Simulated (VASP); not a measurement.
# MnPtS3 in VASP: settings compared, part 2 of 2

VASP 6.6.1.

## Step 3: Relaxation of cell and atoms, PBEsol, collinear spin, ferromagnetic start

INCAR

```
PREC = Accurate ; ENCUT = 600
EDIFF = 1E-7 ; ISMEAR = 0
SIGMA = 0.05 ; LREAL = False
LASPH = True ; NELM = 100
ALGO = Normal ; ISIF = 3
LWAVE = False ; LCHARG = False
ISPIN = 2 ; MAGMOM = 4 0 0 0 0
LORBIT = 11 ; LMAXMIX = 4
GGA = PS ; IBRION = 2
NSW = 40 ; EDIFFG = -0.01
```

KPOINTS

```
regular mesh
0
Gamma
  6 6 6
```

POSCAR

```
MnPtS3
1.0
    4.5906928300      0.0000000000      0.0000000000
    0.0000000000      4.5906928300      0.0000000000
    0.0000000000      0.0000000000      4.5906928300
Mn Pt S
1 1 3
Direct
    0.0000000000      0.0000000000      0.0000000000
    0.5000000000      0.5000000000      0.5000000000
    0.0000000000      0.5000000000      0.5000000000
    0.5000000000      0.0000000000      0.5000000000
    0.5000000000      0.5000000000      0.0000000000
```

Potentials or basis: VASP PAW PBE potentials, recommended.

Run with:

```sh
$ cat potpaw_PBE.64/Mn_pv/POTCAR potpaw_PBE.64/Pt/POTCAR potpaw_PBE.64/S/POTCAR > POTCAR
$ mpirun -np 1 vasp_std > vasp.out
```

OUTCAR:

```text
PREC = Accurate
   ENCUT = 600
   EDIFF = 1E-7
   ISMEAR = 0
   LREAL = False
   LASPH = True
   NELM = 100
   ISIF = 3
   ISPIN = 2
   LORBIT = 11
   GGA = PS
   IBRION = 2
   NSW = 40
   EDIFFG = -0.01

 ion  position               nearest neighbor table
   1  0.000  0.000  0.000-
   2  0.500  0.500  0.500-   3 2.30   4 2.30   5 2.30   5 2.30   4 2.30   3 2.30
   3  0.000  0.500  0.500-   2 2.30   2 2.30
   4  0.500  0.000  0.500-   2 2.30   2 2.30
   5  0.500  0.500  0.000-   2 2.30   2 2.30

  LATTYP: Found a simple cubic cell.
 ALAT       =     4.5906928300

  Lattice vectors:

 A1 = (   4.5906928300,   0.0000000000,   0.0000000000)
 A2 = (   0.0000000000,   4.5906928300,   0.0000000000)
 A3 = (   0.0000000000,   0.0000000000,   4.5906928300)

Analysis of symmetry for initial positions (statically):
=====================================================================
 Subroutine PRICEL returns:
 Original cell was already a primitive cell.

 Routine SETGRP: Setting up the symmetry group for a
 simple cubic supercell.

 Subroutine GETGRP returns: Found 48 space group operations
 (whereof 48 operations were pure point group operations)
 out of a pool of 48 trial point group operations.

The static configuration has the point symmetry O_h .

Analysis of symmetry for dynamics (positions and initial velocities):
=====================================================================
 Subroutine PRICEL returns:
 Original cell was already a primitive cell.

 Routine SETGRP: Setting up the symmetry group for a
 simple cubic supercell.

 Subroutine GETGRP returns: Found 48 space group operations
 (whereof 48 operations were pure point group operations)
 out of a pool of 48 trial point group operations.

The dynamic configuration has the point symmetry O_h .

Analysis of structural, dynamic, and magnetic symmetry:
=====================================================================
 Subroutine PRICEL returns:
 Original cell was already a primitive cell.

 Routine SETGRP: Setting up the symmetry group for a
 simple cubic supercell.

 Subroutine GETGRP returns: Found 48 space group operations
 (whereof 48 operations were pure point group operations)
 out of a pool of 48 trial point group operations.

The overall configuration has the point symmetry O_h .

 Subroutine INISYM returns: Found 48 space group operations
 (whereof 48 operations are pure point group operations),
 and found     1 'primitive' translations

----------------------------------------------------------------------------------------

                                     Primitive cell

  volume of cell :      96.7464

  direct lattice vectors                    reciprocal lattice vectors
     4.590692830  0.000000000  0.000000000     0.217832043  0.000000000  0.000000000
     0.000000000  4.590692830  0.000000000     0.000000000  0.217832043  0.000000000
     0.000000000  0.000000000  4.590692830     0.000000000  0.000000000  0.217832043

  length of vectors
[... 113 lines left out ...]
   LRPA    =     F    only Hartree local field effects (RPA)
 conjugate gradient relaxation of ions
 spin polarized calculation
 Gauss-broadening in eV      SIGMA  =   0.05
  energy-cutoff  :      600.00
  volume of cell :       96.75
 maximum number of plane-waves:      3253
 NGX is ok and might be reduce to    40
   NGX = 19   NGY = 19   NGZ = 19

--------------------------------------- Ionic step        1  -------------------------------------------

 number of electron      40.9999988 magnetization       4.3693515

 Free energy of the ion-electron system (eV)
  ---------------------------------------------------
  Ewald energy   TEWEN  =     -2683.70409913
  -Hartree energ DENC   =      -892.94822898
  -exchange      EXHF   =         0.00000000
  -V(xc)+E(xc)   XCENC  =       111.76307962
  PAW double counting   =      4487.96706916    -4507.13063388
  entropy T*S    EENTRO =        -0.00448021
[... 1 line left out ...]
  Solvation  Ediel_sol  =         0.00000000
  ext. energy  EPLUGINS =         0.00000000
  ---------------------------------------------------
  free energy    TOTEN  =       -26.94481008 eV

  energy without entropy =      -26.94032988  energy(sigma->0) =      -26.94256998

------------------------ aborting loop because EDIFF is reached ----------------------------------------

  FORCE on cell =-STRESS in cart. coord.  units (eV):
  Direction    XX          YY          ZZ          XY          YZ          ZX
  --------------------------------------------------------------------------------------
  Ewald    -894.56868  -894.56868  -894.56868    -0.00000     0.00000     0.00000
  Hartree   297.64980   297.64980   297.64980    -0.00000    -0.00000    -0.00000
  E(xc)    -184.47335  -184.47335  -184.47335     0.00000     0.00000    -0.00000
  Local    -133.65558  -133.65558  -133.65558    -0.00000    -0.00000    -0.00000
  n-local   182.39016   183.55727   189.81920     0.02368     1.00884     0.15425
  augment    96.26545    96.26545    96.26545    -0.00000     0.00000     0.00000
  Kinetic   511.27812   522.95610   538.82897    -0.11846     1.28769     0.12994
  Fock        0.00000     0.00000     0.00000     0.00000     0.00000     0.00000
  -------------------------------------------------------------------------------------
  Total        2.4070559      2.4070559      2.4070559     -0.0000000     -0.0000000      0.0000000
  in kB       39.8622730     39.8622730     39.8622730     -0.0000000     -0.0000000      0.0000000
[... 74 lines left out ...]
--------------------------------------- Ionic step        3  -------------------------------------------

 number of electron      41.0000011 magnetization       4.3415995

 Free energy of the ion-electron system (eV)
  ---------------------------------------------------
  Ewald energy   TEWEN  =     -2649.80600627
  -Hartree energ DENC   =      -908.63492455
  -exchange      EXHF   =         0.00000000
  -V(xc)+E(xc)   XCENC  =       111.29755562
  PAW double counting   =      4337.35320968    -4356.20813472
  entropy T*S    EENTRO =        -0.00501040
[... 1 line left out ...]
  Solvation  Ediel_sol  =         0.00000000
  ext. energy  EPLUGINS =         0.00000000
  ---------------------------------------------------
  free energy    TOTEN  =       -26.98982229 eV

  energy without entropy =      -26.98481189  energy(sigma->0) =      -26.98731709

 E-fermi :   5.0880     XC(G=0): -10.3284     alpha+bet :-10.6521

 val. band max:        5.0815203902   @ k =   0.3333   0.3333   0.0000
 cond. band min:       5.1232028025   @ k =   0.3333   0.3333   0.3333
[... 1 line left out ...]
 Fermi energy:         5.0880291346

 spin component 1

[... 579 lines left out ...]
 Fermi energy:         5.0880291346

 spin component 2

[... 580 lines left out ...]
------------------------ aborting loop because EDIFF is reached ----------------------------------------

  FORCE on cell =-STRESS in cart. coord.  units (eV):
  Direction    XX          YY          ZZ          XY          YZ          ZX
  --------------------------------------------------------------------------------------
  Ewald    -883.26931  -883.26931  -883.26931     0.00000    -0.00000     0.00000
  Hartree   302.87952   302.87952   302.87952    -0.00000    -0.00000    -0.00000
  E(xc)    -183.92930  -183.92930  -183.92930    -0.00000     0.00000     0.00000
  Local    -144.83217  -144.83217  -144.83217    -0.00000    -0.00000    -0.00000
  n-local   180.14796   181.50538   187.88796     0.08218     1.09517     0.19634
  augment    96.40590    96.40590    96.40590    -0.00000     0.00000     0.00000
  Kinetic   509.29989   520.80718   536.37224    -0.01780     1.42670     0.19762
  Fock        0.00000     0.00000     0.00000     0.00000     0.00000     0.00000
  -------------------------------------------------------------------------------------
  Total       -0.0006166     -0.0006166     -0.0006166     -0.0000000     -0.0000000      0.0000000
  in kB       -0.0098297     -0.0098297     -0.0098297     -0.0000000     -0.0000000      0.0000000
  external PRESSURE =      -0.0098297 kB  Pullay stress =       0.0000000 kB
[... 20 lines left out ...]
  FREE ENERGIE OF THE ION-ELECTRON SYSTEM (eV)
  ---------------------------------------------------
  free  energy   TOTEN  =       -26.9898222878 eV

  energy  without entropy=      -26.9848118851  energy(sigma->0) =      -26.98731709

 reached required accuracy - stopping structural energy minimisation

 total charge

# of ion       s       p       d       tot
------------------------------------------
    1        0.168   6.044   4.866  11.079
    2        0.677   0.705   8.206   9.588
    3        1.361   2.262   0.000   3.623
    4        1.361   2.262   0.000   3.623
    5        1.361   2.262   0.000   3.623
--------------------------------------------------
tot          4.927  13.536  13.072  31.534

 magnetization (x)

# of ion       s       p       d       tot
------------------------------------------
    1        0.066   0.016   4.382   4.464
    2       -0.003   0.006  -0.096  -0.093
    3        0.001  -0.082   0.000  -0.081
    4        0.001  -0.082   0.000  -0.081
    5        0.001  -0.082   0.000  -0.081
--------------------------------------------------
tot          0.066  -0.224   4.285   4.127
```

It took 3.3 min on 1 thread of Intel Xeon 6975P-C (Granite Rapids), shared host; peak memory 0.36 GiB.

What came out:

```yaml
free_energy: -26.9898 eV
relaxed_volume: 20.10 Å³/atom
relaxed_cell: a = 4.649 Å, b = 4.649 Å, c = 4.649 Å, α = 90.00°, β = 90.00°, γ = 90.00°
space_group_after_relaxing: Pm-3m (No. 221)
energy_gained_by_relaxing: 9.0 meV/atom
ionic_steps: 3
pressure_after_relaxing: 0.0 GPa
net_moment: 4.34 μB per cell
site_moments: Mn +4.46; Pt -0.09; S -0.08 μB
valence_electrons_inside_the_program_s_atomic_spheres: Mn 11.08; Pt 9.59; S 3.62
```

Step by step:
```tsv
step	energy change (eV)	largest force (eV/Å)	pressure (GPa)	volume (Å³)
1	0.0000	0.0000	3.99	96.75
2	-0.0174	0.0000	-2.70	103.64
3	-0.0450	0.0000	0.00	100.51
```

Final structure:
```
CELL_PARAMETERS angstrom
4.64942 0.00000 0.00000
0.00000 4.64942 0.00000
0.00000 0.00000 4.64942
ATOMIC_POSITIONS crystal
Mn 0.00000 0.00000 0.00000
Pt 0.50000 0.50000 0.50000
S 0.00000 0.50000 0.50000
S 0.50000 0.00000 0.50000
S 0.50000 0.50000 0.00000
```

Caveat: the potentials were made for another functional, which shifts forces and pressure. Spin-orbit coupling is left out, which matters for the levels of Pt.

Refining the calculation:

There is a warning in the output of the VASP run above:

```
Your highest band is occupied at some k-points! Unless you are
performing a calculation for an insulator or semiconductor, without
unoccupied bands, you have included TOO FEW BANDS!! Please increase
the parameter NBANDS in file INCAR to ensure that the highest band
is unoccupied at all k-points. It is always recommended to include
a few unoccupied bands to accelerate the convergence of
molecular-dynamics runs (even for insulators or semiconductors),
since the presence of unoccupied bands improves wavefunction
prediction and helps to suppress 'band-crossings'.
```

With 26 bands the highest one wasn't always empty. A run without an empty band can't tell whether further states should be occupied, and if they should, its results are off.

So the calculation was run again with this line in the INCAR, all else as before:

```
NBANDS = 37
```

The warning no longer appears.

|  | first run | second run |
| --- | --- | --- |
| energy per atom, σ → 0 (eV) | -5.3975 | -5.3975 |
| relaxed volume per atom (Å³) | 20.10 | 20.10 |
| relaxed length of the first cell vector (Å) | 4.649 | 4.650 |
| size of the cell's net moment (μB) | 4.34 | 4.34 |

Here the values hardly move, which could only be known by checking.

Both runs used VASP 6.6.1, the later one in a build with local bug fixes. The second took 8.3 min on one core of an Intel Xeon Platinum 8375C, on a shared host.
